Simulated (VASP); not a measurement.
# LiPm3 (Pm-3m) in VASP: reference runs

Reference runs on LiPm3: the cell as given, then over a range of volumes.

Everything below comes from runs of VASP 6.6.1. Logs are shortened: lines on timing, memory, paths and dates and some standing lists are left out, and cuts for length are marked.

### 1 The structure

Symmetry: Pm-3m, No. 221, cubic system. Conventional cell: a = 4.999 Å, b = 4.999 Å, c = 4.999 Å, α = 90.00°, β = 90.00°, γ = 90.00°. Pm (site symmetry 4/mmm) is surrounded by 8 Pm at 3.53 Å and 4 Li at 3.53 Å. Li (site symmetry m-3m) is surrounded by 12 Pm at 3.53 Å.

The cell comes from a database or a generator and needn't be the stable form of this composition.

### 2 Single point, PBE, collinear spin, ferromagnetic start

File INCAR:

```
SYSTEM = LiPm3
ALGO     = Normal         ! electronic algorithm
EDIFF    = 1E-7           ! SCF threshold, eV
ENCUT    = 520            ! plane-wave cutoff, eV
GGA      = PE             ! functional
ISIF     = 2              ! what is computed and relaxed
ISMEAR   = -1             ! smearing method
ISPIN    = 2              ! spin polarisation
LASPH    = .True.         ! aspherical terms in the spheres
LCHARG   = .False.        ! write CHGCAR
LMAXMIX  = 6              ! l up to which the mixer works
LORBIT   = 11             ! projections on sites
LREAL    = .False.        ! projectors in reciprocal space
LWAVE    = .False.        ! write WAVECAR
MAGMOM   = 4 4 4 0        ! initial moments
NBANDS   = 36             ! bands
NELM     = 150            ! most SCF steps
PREC     = Accurate       ! precision mode
SIGMA    = 0.05           ! smearing width, eV
```

File KPOINTS:

```
k-points
0
Gamma
  6 6 6
  0 0 0
```

File POSCAR:

```
LiPm3
1.0
    4.9989420000      0.0000000000      0.0000000000
    0.0000000000      4.9989420000      0.0000000000
    0.0000000000      0.0000000000      4.9989420000
Pm Li
3 1
Direct
    0.0000000000      0.5000000000      0.5000000000
    0.5000000000      0.0000000000      0.5000000000
    0.5000000000      0.5000000000      0.0000000000
    0.0000000000      0.0000000000      0.0000000000
```

Potentials or basis: VASP PAW PBE potentials, release 64 (Pm, Li_sv).

Started as:

```
> cat potpaw_PBE.64/Pm/POTCAR potpaw_PBE.64/Li_sv/POTCAR > POTCAR
> mpirun -np 1 vasp_std > vasp.out
```

OUTCAR:

```text
SYSTEM = LiPm3
   EDIFF = 1E-7
   ENCUT = 520
   GGA = PE
   ISIF = 2
   ISMEAR = -1
   ISPIN = 2
   LASPH = .True.
   LORBIT = 11
   LREAL = .False.
   NELM = 150
   PREC = Accurate

 ion  position               nearest neighbor table
   1  0.000  0.500  0.500-   2 3.53   3 3.53   3 3.53   2 3.53   2 3.53   3 3.53   3 3.53   2 3.53

   2  0.500  0.000  0.500-   1 3.53   3 3.53   3 3.53   1 3.53   3 3.53   3 3.53   1 3.53   1 3.53

   3  0.500  0.500  0.000-   1 3.53   2 3.53   1 3.53   2 3.53   2 3.53   2 3.53   1 3.53   1 3.53

   4  0.000  0.000  0.000-

  LATTYP: Found a simple cubic cell.
 ALAT       =     4.9989420000

  Lattice vectors:

 A1 = (   4.9989420000,   0.0000000000,   0.0000000000)
 A2 = (   0.0000000000,   4.9989420000,   0.0000000000)
 A3 = (   0.0000000000,   0.0000000000,   4.9989420000)

Analysis of symmetry for initial positions (statically):
=====================================================================
 Subroutine PRICEL returns:
 Original cell was already a primitive cell.

 Routine SETGRP: Setting up the symmetry group for a
 simple cubic supercell.

 Subroutine GETGRP returns: Found 48 space group operations
 (whereof 48 operations were pure point group operations)
 out of a pool of 48 trial point group operations.

The static configuration has the point symmetry O_h .

Analysis of symmetry for dynamics (positions and initial velocities):
=====================================================================
 Subroutine PRICEL returns:
 Original cell was already a primitive cell.

 Routine SETGRP: Setting up the symmetry group for a
 simple cubic supercell.

 Subroutine GETGRP returns: Found 48 space group operations
 (whereof 48 operations were pure point group operations)
 out of a pool of 48 trial point group operations.

The dynamic configuration has the point symmetry O_h .

Analysis of structural, dynamic, and magnetic symmetry:
=====================================================================
 Subroutine PRICEL returns:
 Original cell was already a primitive cell.

 Routine SETGRP: Setting up the symmetry group for a
 simple cubic supercell.

 Subroutine GETGRP returns: Found 48 space group operations
 (whereof 48 operations were pure point group operations)
 out of a pool of 48 trial point group operations.

The overall configuration has the point symmetry O_h .

 Subroutine INISYM returns: Found 48 space group operations
 (whereof 48 operations are pure point group operations),
 and found     1 'primitive' translations

----------------------------------------------------------------------------------------

                                     Primitive cell

  volume of cell :     124.9207

  direct lattice vectors                    reciprocal lattice vectors
     4.998942000  0.000000000  0.000000000     0.200042329  0.000000000  0.000000000
     0.000000000  4.998942000  0.000000000     0.000000000  0.200042329  0.000000000
     0.000000000  0.000000000  4.998942000     0.000000000  0.000000000  0.200042329

  length of vectors
     4.998942000  4.998942000  4.998942000     0.200042329  0.200042329  0.200042329

  position of ions in fractional coordinates (direct lattice)
     0.000000000  0.500000000  0.500000000
     0.500000000  0.000000000  0.500000000
     0.500000000  0.500000000  0.000000000
     0.000000000  0.000000000  0.000000000

  ion indices of the primitive-cell ions
   primitive index   ion index
                 1           1
                 2           2
                 3           3
                 4           4

----------------------------------------------------------------------------------------

 KPOINTS: k-points

Automatic generation of k-mesh.
 Grid dimensions read from file:
 generate k-points for:    6    6    6

 Generating k-lattice:

  Cartesian coordinates                     Fractional coordinates (reciprocal lattice)
     0.033340388  0.000000000  0.000000000     0.166666667  0.000000000  0.000000000
     0.000000000  0.033340388  0.000000000     0.000000000  0.166666667  0.000000000
     0.000000000  0.000000000  0.033340388     0.000000000  0.000000000  0.166666667

  Length of vectors
     0.033340388  0.033340388  0.033340388

  Shift w.r.t. Gamma in fractional coordinates (k-lattice)
     0.000000000  0.000000000  0.000000000

 Subroutine IBZKPT returns following result:
 ===========================================

 Found     20 irreducible k-points:

 Following reciprocal coordinates:
            Coordinates               Weight
  0.000000  0.000000  0.000000      1.000000
  0.166667  0.000000  0.000000      6.000000
  0.333333  0.000000  0.000000      6.000000
  0.500000  0.000000  0.000000      3.000000
  0.166667  0.166667  0.000000     12.000000
  0.333333  0.166667  0.000000     24.000000
[... 12 lines left out ...]
  0.500000  0.500000  0.333333      6.000000
  0.500000  0.500000  0.500000      1.000000
   k-points           NKPTS =     20   k-points in BZ     NKDIM =     20   number of bands    NBANDS=     36
   number of dos      NEDOS =    301   number of ions     NIONS =      4
   total plane-waves  NPLWV =  64000
   dimension x,y,z NGX =    40 NGY =   40 NGZ =   40
   dimension x,y,z NGXF=    80 NGYF=   80 NGZF=   80
   ions per type =               3   1
   NGX,Y,Z   is equivalent  to a cutoff of  13.30, 13.30, 13.30 a.u.
   NGXF,Y,Z  is equivalent  to a cutoff of  26.60, 26.60, 26.60 a.u.
 SYSTEM =  LiPm3
   PREC   = accura    normal or accurate (medium, high low for compatibility)
   ISTART =      0    job   : 0-new  1-cont  2-samecut
   ICHARG =      2    charge: 1-file 2-atom 10-const
   ISPIN  =      2    spin polarized calculation?
   LNONCOLLINEAR =      F non collinear calculations
   LSORBIT =      F    spin-orbit coupling
   LASPH  =      T    aspherical Exc in radial PAW
   ENCUT  =  520.0 eV  38.22 Ry    6.18 a.u.   9.29  9.29  9.29*2*pi/ulx,y,z
   NELM   =    150;   NELMIN=  2; NELMDL= -5     # of ELM steps
   EDIFF  = 0.1E-06   stopping-criterion for ELM
   LREAL  =      F    real-space projection
   EDIFFG = 0.1E-05   stopping-criterion for IOM
   NSW    =      0    number of steps for IOM
   IBRION =     -1    ionic relax: 0-MD 1-quasi-New 2-CG
   NFREE  =      0    steps in history (QN), initial steepest desc. (CG)
   ISIF   =      2    stress and relaxation
   ISYM   =      2    0-nonsym 1-usesym 2-fastsym
   POTIM  = 0.5000    time-step for ionic-motion
   TEBEG  =    0.0;   TEEND  =   0.0 temperature during run
   PSTRESS=    0.0 pullay stress
   NELECT =      48.0000    total number of electrons
   NUPDOWN=      -1.0000    fix difference up-down
   EMIN   =  10.00;   EMAX   =-10.00  energy-range for DOS
   EFERMI =   0.00;   METHOD = LEGACY
   ISMEAR =    -1;   SIGMA  =   0.05  broadening in eV -4-tet -1-fermi 0-gaus
   EFERMI_NEDOS =   21; number of points for ismear=-14 and -15
   IALGO  =     38    algorithm
   IMIX   =      4    mixing-type and parameters
     AMIX     =   0.40;   BMIX     =  1.00
     AMIX_MAG =   1.60;   BMIX_MAG =  1.00
  volume/ion in A,a.u.               =      31.23       210.75
  Fermi-wavevector in a.u.,A,eV,Ry     =   1.190174  2.249103 19.272847  1.416514
  Thomas-Fermi vector in A             =   2.326265
   LORBIT       =     11    0 simple, 1 ext, 2 COOP (PROOUT), +10 PAW based schemes
   GGA     = PE    functional components
   LHFCALC =     F    Hartree Fock is set to
   AEXX    =    0.0000 exact exchange contribution
   IVDW    =     0    specifies the selected vdW correction
   LEPSILON=     F    determine dielectric tensor
   LRPA    =     F    only Hartree local field effects (RPA)
 spin polarized calculation
  energy-cutoff  :      520.00
  volume of cell :      124.92
 maximum number of plane-waves:      3407
 NGX is ok and might be reduce to    40
   NGX = 19   NGY = 19   NGZ = 19

 number of electron      48.0000020 magnetization      16.6890000

 Free energy of the ion-electron system (eV)
  ---------------------------------------------------
  ext. energy  EPLUGINS =         0.00000000
  ---------------------------------------------------
  free energy    TOTEN  =       -24.61920424 eV

  energy without entropy =      -24.39822990  energy(sigma->0) =      -24.50871707

 E-fermi :   4.8418     XC(G=0):  -9.2691

 val. band max:        4.8409446309   @ k =   0.3333   0.0000   0.0000
 cond. band min:       4.8421284551   @ k =   0.1667   0.0000   0.0000
 fundamental gap:      0.0011838243
 Fermi energy:         4.8418096091

 spin component 1

 k-point     1 :       0.0000    0.0000    0.0000
  band No.  band energies     occupation
      1     -40.9769      1.00000
      2     -33.8798      1.00000
      3     -33.7119      1.00000
      4     -33.7119      1.00000
      5     -14.7349      1.00000
      6     -14.7349      1.00000
[... 28 lines left out ...]
     35       4.8187      0.61362
     36       4.8426      0.49603
[... 709 lines left out ...]
      5     -15.0807      1.00000
      6     -14.6355      1.00000
[... 28 lines left out ...]
     35       5.0104      0.03322
     36       5.0299      0.02271
 Fermi energy:         4.8418096091

 spin component 2

 k-point     1 :       0.0000    0.0000    0.0000
  band No.  band energies     occupation
      1     -40.9634      1.00000
      2     -31.6438      1.00000
      3     -31.4568      1.00000
      4     -31.4568      1.00000
      5     -13.0519      1.00000
      6     -13.0519      1.00000
[... 28 lines left out ...]
     35       8.0141      0.00000
     36       8.0988      0.00000
[... 710 lines left out ...]
      6     -12.9509      1.00000
[... 28 lines left out ...]
     35       8.0215      0.00000
     36       8.1239      0.00000

------------------------ aborting loop because EDIFF is reached ----------------------------------------

  FORCE on cell =-STRESS in cart. coord.  units (eV):
  Direction    XX          YY          ZZ          XY          YZ          ZX
  --------------------------------------------------------------------------------------
  -------------------------------------------------------------------------------------
  Total        0.6470977      0.6470977      0.6470977     -0.0000000     -0.0000000     -0.0000000
  in kB        8.2993900      8.2993900      8.2993900     -0.0000000     -0.0000000     -0.0000000
  external PRESSURE =       8.2993900 kB  Pullay stress =       0.0000000 kB

 VOLUME and BASIS-vectors are now :
 -----------------------------------------------------------------------------
  energy-cutoff  :      520.00
  volume of cell :      124.92
      direct lattice vectors                 reciprocal lattice vectors
     4.998942000  0.000000000  0.000000000     0.200042329  0.000000000  0.000000000
     0.000000000  4.998942000  0.000000000     0.000000000  0.200042329  0.000000000
     0.000000000  0.000000000  4.998942000     0.000000000  0.000000000  0.200042329

 POSITION                                       TOTAL-FORCE (eV/Angst)
 -----------------------------------------------------------------------------------
      0.00000      2.49947      2.49947         0.000000      0.000000      0.000000
      2.49947      0.00000      2.49947         0.000000      0.000000      0.000000
      2.49947      2.49947      0.00000         0.000000      0.000000      0.000000
      0.00000      0.00000      0.00000         0.000000      0.000000      0.000000
 -----------------------------------------------------------------------------------
    total drift:                               -0.000000     -0.000000     -0.000000

  FREE ENERGIE OF THE ION-ELECTRON SYSTEM (eV)
  ---------------------------------------------------
  free  energy   TOTEN  =       -24.6192042355 eV

  energy  without entropy=      -24.3982298973  energy(sigma->0) =      -24.50871707

 total charge

# of ion       s       p       d       f       tot
--------------------------------------------------
    1        2.047   5.485   0.498   4.408  12.438
    2        2.047   5.485   0.498   4.408  12.438
    3        2.047   5.485   0.498   4.408  12.438
    4        2.042   0.045   0.000   0.000   2.087
--------------------------------------------------
tot          8.183  16.499   1.495  13.223  39.400

 magnetization (x)

# of ion       s       p       d       f       tot
--------------------------------------------------
    1        0.003   0.027   0.286   4.398   4.714
    2        0.003   0.027   0.286   4.398   4.714
    3        0.003   0.027   0.286   4.398   4.714
    4       -0.003   0.014   0.000   0.000   0.011
--------------------------------------------------
tot          0.006   0.096   0.857  13.194  14.153
```

Run time: 12 min. Hardware: 1 thread of AMD EPYC 9R45 (Zen 5), shared host; peak memory 0.35 GiB.

Results:

```
Free energy                                           : -24.6192 eV
Band gap on the k mesh                                : none (metal or under the smearing width)
Net moment                                            : 16.69 μB per cell
Site moments                                          : Pm +4.71; Li +0.01 μB
Valence electrons inside the program's atomic spheres : Pm 12.44; Li 2.09
```

Caveat: the cutoff is under 1.25 times the usual one of these potentials, so pressure, stress and relaxed cells hold a basis-set (Pulay) error; the magnetic or orbital state may not be the lowest; spin-orbit coupling is left out, which moves the levels of the heavy elements; without U or exact exchange the f levels are misplaced, which can close gaps and shift moments and volumes.

(Part 1 of 2 ends here.)

A closer look at the VASP input:

There is a warning in the output of one of the VASP runs behind these results (LiPm3, PBE, 6×6×6 mesh):

```
Your highest band is occupied at some k-points! Unless you are
performing a calculation for an insulator or semiconductor, without
unoccupied bands, you have included TOO FEW BANDS!! Please increase
the parameter NBANDS in file INCAR to ensure that the highest band
is unoccupied at all k-points. It is always recommended to include
a few unoccupied bands to accelerate the convergence of
molecular-dynamics runs (even for insulators or semiconductors),
since the presence of unoccupied bands improves wavefunction
prediction and helps to suppress 'band-crossings'.
```

With 36 bands the highest one wasn't always empty. A run without an empty band can't tell whether further states should be occupied, and if they should, its results are off.

So the calculation was run again with this line in the INCAR, all else as before:

```
NBANDS = 51
```

The warning no longer appears.

|  | first run | second run |
| --- | --- | --- |
| energy per atom, σ → 0 (eV) | -6.1272 | -6.1266 |
| pressure (GPa) | 0.83 | 0.93 |
| size of the cell's net moment (μB) | 16.69 | 16.69 |

Here the changes are small in absolute terms, which could only be known by checking.

Both runs used VASP 6.6.1, the later one in a build with local bug fixes. The second took 6.1 min on one core of an Intel Xeon 6975P-C, on a shared host.
